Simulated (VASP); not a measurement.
# HPt4 in VASP: relaxation of the atoms with r2SCAN

Aim: the relaxation of the atoms of HPt4 with r2SCAN.

Everything below comes from runs of VASP 6.6.1. Logs are shortened: lines on timing, memory, paths and dates and some standing lists are left out, and cuts for length are marked.

### Step 1. The cell of the first run

The cell holds a slab with vacuum, 5 atoms: a = 2.786 Å, b = 2.786 Å, c = 25.825 Å, α = 90.00°, β = 90.00°, γ = 120.00°.

### Step 2. Relaxation of the atoms, r2SCAN

Contents of POSCAR:

```
HPt4
1.0
    2.7861346168      0.0000000000      0.0000000000
   -1.3930673084      2.4128633565      0.0000000000
    0.0000000000      0.0000000000     25.8246081658
Pt H
4 1
Selective dynamics
Direct
    0.6666666667      0.3333333333      0.3291434258  F F F
    0.3333333333      0.6666666667      0.4172326380  F F F
    0.0000000000      0.0000000000      0.5042935079  T T T
    0.6666666667      0.3333333333      0.5927277757  T T T
    0.6666666667      0.3333333333      0.6577820058  T T T
```

Contents of INCAR.step1:

```
SYSTEM = HPt4
  PREC = Accurate
  ENCUT = 520
  ISMEAR = 0
  SIGMA = 0.1
  LREAL = .FALSE.
  LASPH = .TRUE.
  NELM = 80
  LDIPOL = .TRUE.
  IDIPOL = 3
  DIPOL = 0.5 0.5 0.500
  GGA = PE
  ALGO = Normal
  EDIFF = 1E-4
  LWAVE = .TRUE.
  LCHARG = .FALSE.
  KPAR = 4
```

Contents of INCAR.step2:

```
SYSTEM = HPt4
  PREC = Accurate
  ENCUT = 520
  EDIFF = 1E-7
  ISMEAR = 0
  SIGMA = 0.1
  LREAL = .FALSE.
  LASPH = .TRUE.
  NELM = 80
  ALGO = Normal
  ISIF = 2
  LWAVE = .FALSE.
  LCHARG = .FALSE.
  LDIPOL = .TRUE.
  IDIPOL = 3
  DIPOL = 0.5 0.5 0.500
  METAGGA = R2SCAN
  LMIXTAU = .TRUE.
  IBRION = 2
  NSW = 90
  EDIFFG = -0.03
  ISTART = 1
  KPAR = 4
```

Contents of KPOINTS:

```
regular mesh
0
G
  12 12 1
  0 0 0
```

Potentials or basis: VASP PAW PBE potentials, release 64 (Pt, H).

On the command line:

```bash
> cat potpaw_PBE.64/Pt/POTCAR potpaw_PBE.64/H/POTCAR > POTCAR
> cp INCAR.step1 INCAR
> mpirun -np 4 vasp_std > vasp.out
> cp INCAR.step2 INCAR
> mpirun -np 4 vasp_std > vasp.out
```

OUTCAR:

```text
SYSTEM = HPt4
   PREC = Accurate
   ENCUT = 520
   EDIFF = 1E-7
   ISMEAR = 0
   LREAL = .FALSE.
   LASPH = .TRUE.
   NELM = 80
   ISIF = 2
   METAGGA = R2SCAN
   IBRION = 2
   NSW = 90
   EDIFFG = -0.03
   ISTART = 1

 ion  position               nearest neighbor table
   1  0.667  0.333  0.329-   2 2.79   2 2.79   2 2.79
   2  0.333  0.667  0.417-   3 2.76   3 2.76   3 2.76   1 2.79   1 2.79   1 2.79
   3  0.000  0.000  0.504-   2 2.76   2 2.76   2 2.76   4 2.79   4 2.79   4 2.79
   4  0.667  0.333  0.593-   5 1.68   3 2.79   3 2.79   3 2.79
   5  0.667  0.333  0.658-   4 1.68

  LATTYP: Found a hexagonal cell.
 ALAT       =     2.7861346168
 C/A-ratio  =     9.2689735844

  Lattice vectors:

 A1 = (   2.7861346168,   0.0000000000,   0.0000000000)
 A2 = (  -1.3930673084,   2.4128633565,   0.0000000000)
 A3 = (   0.0000000000,   0.0000000000,  25.8246081658)

Analysis of symmetry for initial positions (statically):
=====================================================================
 Subroutine PRICEL returns:
 Original cell was already a primitive cell.

 Routine SETGRP: Setting up the symmetry group for a
 hexagonal supercell.

 Subroutine GETGRP returns: Found  6 space group operations
 (whereof  6 operations were pure point group operations)
 out of a pool of 24 trial point group operations.

The static configuration has the point symmetry C_3v.

Analysis of symmetry for dynamics (positions and initial velocities):
=====================================================================
 Subroutine PRICEL returns:
 Original cell was already a primitive cell.

 Routine SETGRP: Setting up the symmetry group for a
 hexagonal supercell.

 Subroutine GETGRP returns: Found  6 space group operations
 (whereof  6 operations were pure point group operations)
 out of a pool of 24 trial point group operations.

The dynamic configuration has the point symmetry C_3v.

Analysis of constrained symmetry for selective dynamics:
=====================================================================
 Subroutine PRICEL returns:
 Original cell was already a primitive cell.

 Routine SETGRP: Setting up the symmetry group for a
 hexagonal supercell.

 Subroutine GETGRP returns: Found  6 space group operations
 (whereof  6 operations were pure point group operations)
 out of a pool of 24 trial point group operations.

The constrained configuration has the point symmetry C_3v.

 Subroutine INISYM returns: Found  6 space group operations
 (whereof  6 operations are pure point group operations),
 and found     1 'primitive' translations

----------------------------------------------------------------------------------------

                                     Primitive cell

  volume of cell :     173.6075

  direct lattice vectors                    reciprocal lattice vectors
     2.786134617  0.000000000  0.000000000     0.358920202  0.207222675  0.000000000
    -1.393067308  2.412863356  0.000000000     0.000000000  0.414445351  0.000000000
     0.000000000  0.000000000 25.824608166     0.000000000  0.000000000  0.038722756

  length of vectors
     2.786134617  2.786134617 25.824608166     0.414445351  0.414445351  0.038722756

  position of ions in fractional coordinates (direct lattice)
     0.666666667  0.333333333  0.329143426
     0.333333333  0.666666667  0.417232638
     0.000000000  0.000000000  0.504293508
     0.666666667  0.333333333  0.592727776
     0.666666667  0.333333333  0.657782006

  ion indices of the primitive-cell ions
   primitive index   ion index
                 1           1
                 2           2
                 3           3
                 4           4
                 5           5

----------------------------------------------------------------------------------------

 KPOINTS: regular mesh

Automatic generation of k-mesh.
 Grid dimensions read from file:
 generate k-points for:   12   12    1

 Generating k-lattice:

  Cartesian coordinates                     Fractional coordinates (reciprocal lattice)
     0.029910017  0.017268556  0.000000000     0.083333333  0.000000000  0.000000000
     0.000000000  0.034537113  0.000000000     0.000000000  0.083333333  0.000000000
     0.000000000  0.000000000  0.038722756     0.000000000  0.000000000  1.000000000

  Length of vectors
     0.034537113  0.034537113  0.038722756

  Shift w.r.t. Gamma in fractional coordinates (k-lattice)
     0.000000000  0.000000000  0.000000000

 Subroutine IBZKPT returns following result:
 ===========================================

 Found     19 irreducible k-points:

 Following reciprocal coordinates:
            Coordinates               Weight
  0.000000  0.000000  0.000000      1.000000
  0.083333  0.000000  0.000000      6.000000
  0.166667  0.000000  0.000000      6.000000
  0.250000  0.000000  0.000000      6.000000
  0.333333  0.000000  0.000000      6.000000
  0.416667  0.000000  0.000000      6.000000
[... 11 lines left out ...]
  0.333333  0.250000  0.000000     12.000000
  0.333333  0.333333  0.000000      2.000000
   k-points           NKPTS =     19   k-points in BZ     NKDIM =     19   number of bands    NBANDS=     24
   number of dos      NEDOS =    301   number of ions     NIONS =      5
   total plane-waves  NPLWV = 110592
   dimension x,y,z NGX =    24 NGY =   24 NGZ =  192
   dimension x,y,z NGXF=    48 NGYF=   48 NGZF=  384
   ions per type =               4   1
   NGX,Y,Z   is equivalent  to a cutoff of  14.32, 14.32, 12.36 a.u.
   NGXF,Y,Z  is equivalent  to a cutoff of  28.64, 28.64, 24.72 a.u.
 SYSTEM =  HPt4
   PREC   = accura    normal or accurate (medium, high low for compatibility)
   ISTART =      1    job   : 0-new  1-cont  2-samecut
   ICHARG =      0    charge: 1-file 2-atom 10-const
   ISPIN  =      1    spin polarized calculation?
   LNONCOLLINEAR =      F non collinear calculations
   LSORBIT =      F    spin-orbit coupling
   LASPH  =      T    aspherical Exc in radial PAW
   ENCUT  =  520.0 eV  38.22 Ry    6.18 a.u.   5.18  5.18 48.02*2*pi/ulx,y,z
   NELM   =     80;   NELMIN=  2; NELMDL=  0     # of ELM steps
   EDIFF  = 0.1E-06   stopping-criterion for ELM
   LREAL  =      F    real-space projection
   EDIFFG = -.3E-01   stopping-criterion for IOM
   NSW    =     90    number of steps for IOM
   IBRION =      2    ionic relax: 0-MD 1-quasi-New 2-CG
   NFREE  =      1    steps in history (QN), initial steepest desc. (CG)
   ISIF   =      2    stress and relaxation
   ISYM   =      2    0-nonsym 1-usesym 2-fastsym
   POTIM  = 0.5000    time-step for ionic-motion
   TEBEG  =    0.0;   TEEND  =   0.0 temperature during run
   PSTRESS=    0.0 pullay stress
   NELECT =      41.0000    total number of electrons
   NUPDOWN=      -1.0000    fix difference up-down
   EMIN   =  10.00;   EMAX   =-10.00  energy-range for DOS
   EFERMI =   0.00;   METHOD = LEGACY
   ISMEAR =     0;   SIGMA  =   0.10  broadening in eV -4-tet -1-fermi 0-gaus
   EFERMI_NEDOS =   21; number of points for ismear=-14 and -15
   IALGO  =     38    algorithm
   IMIX   =      4    mixing-type and parameters
     AMIX     =   0.40;   BMIX     =  1.00
     AMIX_MAG =   1.60;   BMIX_MAG =  1.00
  volume/ion in A,a.u.               =      34.72       234.31
  Fermi-wavevector in a.u.,A,eV,Ry     =   1.011921  1.912253 13.932149  1.023984
  Thomas-Fermi vector in A             =   2.144999
   LORBIT       =      0    0 simple, 1 ext, 2 COOP (PROOUT), +10 PAW based schemes
   METAGGA = R2SCAN    functional components
   LHFCALC =     F    Hartree Fock is set to
   AEXX    =    0.0000 exact exchange contribution
   IVDW    =     0    specifies the selected vdW correction
   LEPSILON=     F    determine dielectric tensor
   LRPA    =     F    only Hartree local field effects (RPA)
 conjugate gradient relaxation of ions
 non-spin polarized calculation
 Gauss-broadening in eV      SIGMA  =   0.10
  energy-cutoff  :      520.00
  volume of cell :      173.61
 maximum number of plane-waves:      4705
 NGX is ok and might be reduce to    24
   NGX = 11   NGY = 11   NGZ = 97

 dipolmoment           0.000000      0.000000      0.162752 electrons x Angstroem

--------------------------------------- Ionic step        1  -------------------------------------------

 number of electron      41.0000002 magnetization

 Free energy of the ion-electron system (eV)
  ---------------------------------------------------
  ext. energy  EPLUGINS =         0.00000000
  ---------------------------------------------------
  free energy    TOTEN  =      -208.38145310 eV

  energy without entropy =     -208.34530008  energy(sigma->0) =     -208.36337659

------------------------ aborting loop because EDIFF is reached ----------------------------------------

  FORCE on cell =-STRESS in cart. coord.  units (eV):
  Direction    XX          YY          ZZ          XY          YZ          ZX
  --------------------------------------------------------------------------------------
  -------------------------------------------------------------------------------------
  Total       -3.3628545     -3.3628545     -1.4835980     -0.0000000      0.0000000      0.0000000
  in kB      -31.0348818    -31.0348818    -13.6917282     -0.0000000      0.0000000      0.0000000
  external PRESSURE =     -25.2538306 kB  Pullay stress =       0.0000000 kB
[... 98 lines left out ...]
  FREE ENERGIE OF THE ION-ELECTRON SYSTEM (eV)
  ---------------------------------------------------
  free  energy   TOTEN  =      -208.5299704734 eV

  energy  without entropy=     -208.4943414078  energy(sigma->0) =     -208.51215594

[... ionic steps 4 to 13 ...]

--------------------------------------- Ionic step       14  -------------------------------------------

 number of electron      41.0000001 magnetization

------------------------ aborting loop because EDIFF is reached ----------------------------------------

  FORCE on cell =-STRESS in cart. coord.  units (eV):
  Direction    XX          YY          ZZ          XY          YZ          ZX
  --------------------------------------------------------------------------------------
  -------------------------------------------------------------------------------------
  Total       -4.3517628     -4.3517628      0.4420136      0.0000000      0.0000000      0.0000000
  in kB      -40.1612508    -40.1612508      4.0792245      0.0000000      0.0000000      0.0000000
  external PRESSURE =     -25.4144257 kB  Pullay stress =       0.0000000 kB
[... 63 lines left out ...]
  energy  without entropy=     -208.5012442996  energy(sigma->0) =     -208.51884063

--------------------------------------- Ionic step       16  -------------------------------------------

 number of electron      41.0000001 magnetization

 dipolmoment           0.000000      0.000000     -0.026165 electrons x Angstroem

 Free energy of the ion-electron system (eV)
  ---------------------------------------------------
  ext. energy  EPLUGINS =         0.00000000
  ---------------------------------------------------
  free energy    TOTEN  =      -208.53671980 eV

  energy without entropy =     -208.50148697  energy(sigma->0) =     -208.51910338

 E-fermi :   0.3202     XC(G=0):  -5.9260

 val. band max:        0.2840993718   @ k =   0.2500   0.0000   0.0000
 cond. band min:       0.3202016209   @ k =   0.3333   0.0000   0.0000
 fundamental gap:      0.0361022491
 Fermi energy:         0.3201666136

 k-point     1 :       0.0000    0.0000    0.0000
  band No.  band energies     occupation
      1      -9.3969      2.00000
      2      -8.2273      2.00000
      3      -7.0458      2.00000
      4      -6.8266      2.00000
      5      -5.9828      2.00000
      6      -3.5214      2.00000
[... 502 lines left out ...]
     23       5.5179      0.00000
     24       5.5867      0.00000

------------------------ aborting loop because EDIFF is reached ----------------------------------------

 vacuum level on the upper side and lower side of the slab       (xc-potential included)        -0.347         0.339

  FORCE on cell =-STRESS in cart. coord.  units (eV):
  Direction    XX          YY          ZZ          XY          YZ          ZX
  --------------------------------------------------------------------------------------
  -------------------------------------------------------------------------------------
  Total       -4.3517915     -4.3517915      0.3883862      0.0000000      0.0000000      0.0000000
  in kB      -40.1615156    -40.1615156      3.5843119      0.0000000      0.0000000      0.0000000
  external PRESSURE =     -25.5795731 kB  Pullay stress =       0.0000000 kB

 VOLUME and BASIS-vectors are now :
 -----------------------------------------------------------------------------
  energy-cutoff  :      520.00
  volume of cell :      173.61
      direct lattice vectors                 reciprocal lattice vectors
     2.786134617  0.000000000  0.000000000     0.358920202  0.207222675  0.000000000
    -1.393067308  2.412863356  0.000000000     0.000000000  0.414445351  0.000000000
     0.000000000  0.000000000 25.824608166     0.000000000  0.000000000  0.038722756
[... 11 lines left out ...]
  FREE ENERGIE OF THE ION-ELECTRON SYSTEM (eV)
  ---------------------------------------------------
  free  energy   TOTEN  =      -208.5367197953 eV

  energy  without entropy=     -208.5014869696  energy(sigma->0) =     -208.51910338

 reached required accuracy - stopping structural energy minimisation

 vacuum level on the upper side and lower side of the slab         5.415         6.117
```

Run time: 35 min. Hardware: 4 MPI ranks of Intel Xeon Platinum 8375C at 2.90GHz (Ice Lake), shared host; peak memory 0.42 GiB.

Results:

```yaml
Free_energy: -208.5367 eV
Energy_gained_by_relaxing: 31.1 meV/atom
Ionic_steps: 16
```

The path:
| step | energy change (eV) | largest force on free atoms (eV/Å) | pressure (GPa) |
| --- | --- | --- | --- |
| 1 | 0.0000 | 2.1108 | -2.53 |
| 2 | -0.1155 | 1.2835 | -1.68 |
| 3 | -0.1485 | 0.3092 | -2.08 |
| 4 | -0.1485 | 0.3140 | -2.06 |
| 5 | -0.1517 | 0.1466 | -2.08 |
| 6 | -0.1525 | 0.1337 | -2.09 |
| 7 | -0.1528 | 0.1413 | -2.17 |
| 8 | -0.1528 | 0.1048 | -2.15 |
| 9 | -0.1534 | 0.0907 | -2.20 |
| 10 | -0.1544 | 0.0501 | -2.34 |
| 11 | -0.1546 | 0.1187 | -2.60 |
| 12 | -0.1548 | 0.0890 | -2.49 |
| 13 | -0.1552 | 0.0448 | -2.55 |
| 14 | -0.1552 | 0.0381 | -2.54 |
| 15 | -0.1550 | 0.1044 | -2.60 |
| 16 | -0.1553 | 0.0006 | -2.56 |

Final structure:
```yaml
crystal:
  lattice:
    - [2.78613, 0.00000, 0.00000]
    - [-1.39307, 2.41286, 0.00000]
    - [0.00000, 0.00000, 25.82461]
  atoms:
    - { symbol: Pt, position: [0.66667, 0.33333, 0.32914] }
    - { symbol: Pt, position: [0.33333, 0.66667, 0.41723] }
    - { symbol: Pt, position: [0.00000, 0.00000, 0.50604] }
    - { symbol: Pt, position: [0.66667, 0.33333, 0.59727] }
    - { symbol: H, position: [0.66667, 0.33333, 0.65706] }
```

Levels at points of the mesh, in eV from the Fermi level:
| k point | band 18 | band 19 | band 20 | band 21 | band 22 | band 23 |
| --- | --- | --- | --- | --- | --- | --- |
| (0.00, 0.00, 0.00) | -1.66 | -1.46 | -1.46 | -0.79 | -0.79 | -0.10 |
| (0.50, 0.00, 0.00) | 0.26 | 0.37 | 0.64 | 0.71 | 2.01 | 2.54 |

Caveat: the highest band isn't always empty, so the run may have too few bands; the PAW data sets were made with another functional, which shifts forces and pressure a little; spin-orbit coupling is left out, which moves the levels of the heavy elements.

A closer look at the VASP input:

There is a warning in the output of the VASP run above:

```
Your highest band is occupied at some k-points! Unless you are
performing a calculation for an insulator or semiconductor, without
unoccupied bands, you have included TOO FEW BANDS!! Please increase
the parameter NBANDS in file INCAR to ensure that the highest band
is unoccupied at all k-points. It is always recommended to include
a few unoccupied bands to accelerate the convergence of
molecular-dynamics runs (even for insulators or semiconductors),
since the presence of unoccupied bands improves wavefunction
prediction and helps to suppress 'band-crossings'.
```

With 24 bands the highest one wasn't always empty. A run without an empty band can't tell whether further states should be occupied, and if they should, its results are off.

The run was repeated with this line in the INCAR, and nothing else changed:

```
NBANDS = 34
```

The warning no longer appears.

|  | first run | second run |
| --- | --- | --- |
| energy per atom, σ → 0 (eV) | -41.7038 | -41.7038 |
| pressure (GPa) | -2.56 | -2.56 |

Here the values hardly move, which could only be known by checking.

Both runs used VASP 6.6.1, the later one in a build with local bug fixes. The second took 126 min on one core of an Intel Xeon 6975P-C, on a shared host.
